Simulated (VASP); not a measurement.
A run of VASP 6.6.1 is set up as follows.

The input INCAR:

```
SYSTEM = Eu3MgB
PREC = Accurate
ENCUT = 520
EDIFF = 1E-7
ISMEAR = 0
SIGMA = 0.1
LREAL = .FALSE.
LASPH = .TRUE.
NELM = 150
ALGO = Normal
ISIF = 2
LWAVE = .FALSE.
LCHARG = .FALSE.
ISPIN = 2
MAGMOM = 7 7 7 0 0
LORBIT = 11
LMAXMIX = 6
GGA = PE
NBANDS = 40
```

Contents of KPOINTS:

```
Automatic mesh
0
G
  3 3 4
  0 0 0
```

POSCAR

```
Eu3MgB
1.0
    5.7586827800      0.0000000000      0.0000000000
   -2.8793413900      4.9871655800      0.0000000000
    0.0000000000      0.0000000000      3.8921288400
Eu Mg B
3 1 1
Direct
    0.5000000000      0.0000000000      0.0000000000
    0.0000000000      0.5000000000      0.0000000000
    0.5000000000      0.5000000000      0.0000000000
    0.0000000000      0.0000000000      0.0000000000
    0.0000000000      0.0000000000      0.5000000000
```

Potentials or basis: VASP PAW PBE potentials, release 64 (Eu, Mg, B).

The run is started by

```sh
$ cat potpaw_PBE.64/Eu/POTCAR potpaw_PBE.64/Mg/POTCAR potpaw_PBE.64/B/POTCAR > POTCAR
$ mpirun -np 1 vasp_std > vasp.out
```

Question: Predict the pressure.

Answer: 16.4 GPa.

Question: What does it give for the site moments?

Answer: Eu +6.97; Mg +0.03; B -0.18 μB.

Question: What does it give for the net moment?

Answer: 22.93 μB per cell.

Stress tensor (GPa, compression positive):
```
19.04  0.00  0.00
 0.00 19.04  0.00
 0.00  0.00 11.06
```

Caveat: the k points lie up to 0.42 Å⁻¹ apart. The state reached can hang on the start; a lower one may exist.

Time and hardware: the PBE single point behind this (5 atoms in its input) took 4.6 min of wall time on one MPI rank of Intel Xeon 6975P-C (Granite Rapids). The host was shared, so the time is rough.

A second look at the settings:

There is a warning in the output of the VASP run above:

```
Your highest band is occupied at some k-points! Unless you are
performing a calculation for an insulator or semiconductor, without
unoccupied bands, you have included TOO FEW BANDS!! Please increase
the parameter NBANDS in file INCAR to ensure that the highest band
is unoccupied at all k-points. It is always recommended to include
a few unoccupied bands to accelerate the convergence of
molecular-dynamics runs (even for insulators or semiconductors),
since the presence of unoccupied bands improves wavefunction
prediction and helps to suppress 'band-crossings'.
```

With 40 bands the highest one wasn't always empty. A run without an empty band can't tell whether further states should be occupied, and if they should, its results are off.

So the calculation was run again with this line in the INCAR, and nothing else changed:

```
NBANDS = 56
```

The warning no longer appears.

|  | first run | second run |
| --- | --- | --- |
| energy per atom, σ → 0 (eV) | -7.2112 | -7.2171 |
| pressure (GPa) | 16.38 | 16.38 |
| size of the cell's net moment (μB) | 22.93 | 22.94 |

With the change the energy per atom falls by 0.0059 eV. As far as this setting goes, the second run's values are the better ones. The other settings and the input cell are as before, and weren't tested.

Both runs used VASP 6.6.1, the later one in a build with local bug fixes that don't change this comparison. The second took 275 s on one core of an Intel Xeon 6975P-C, on a shared host.
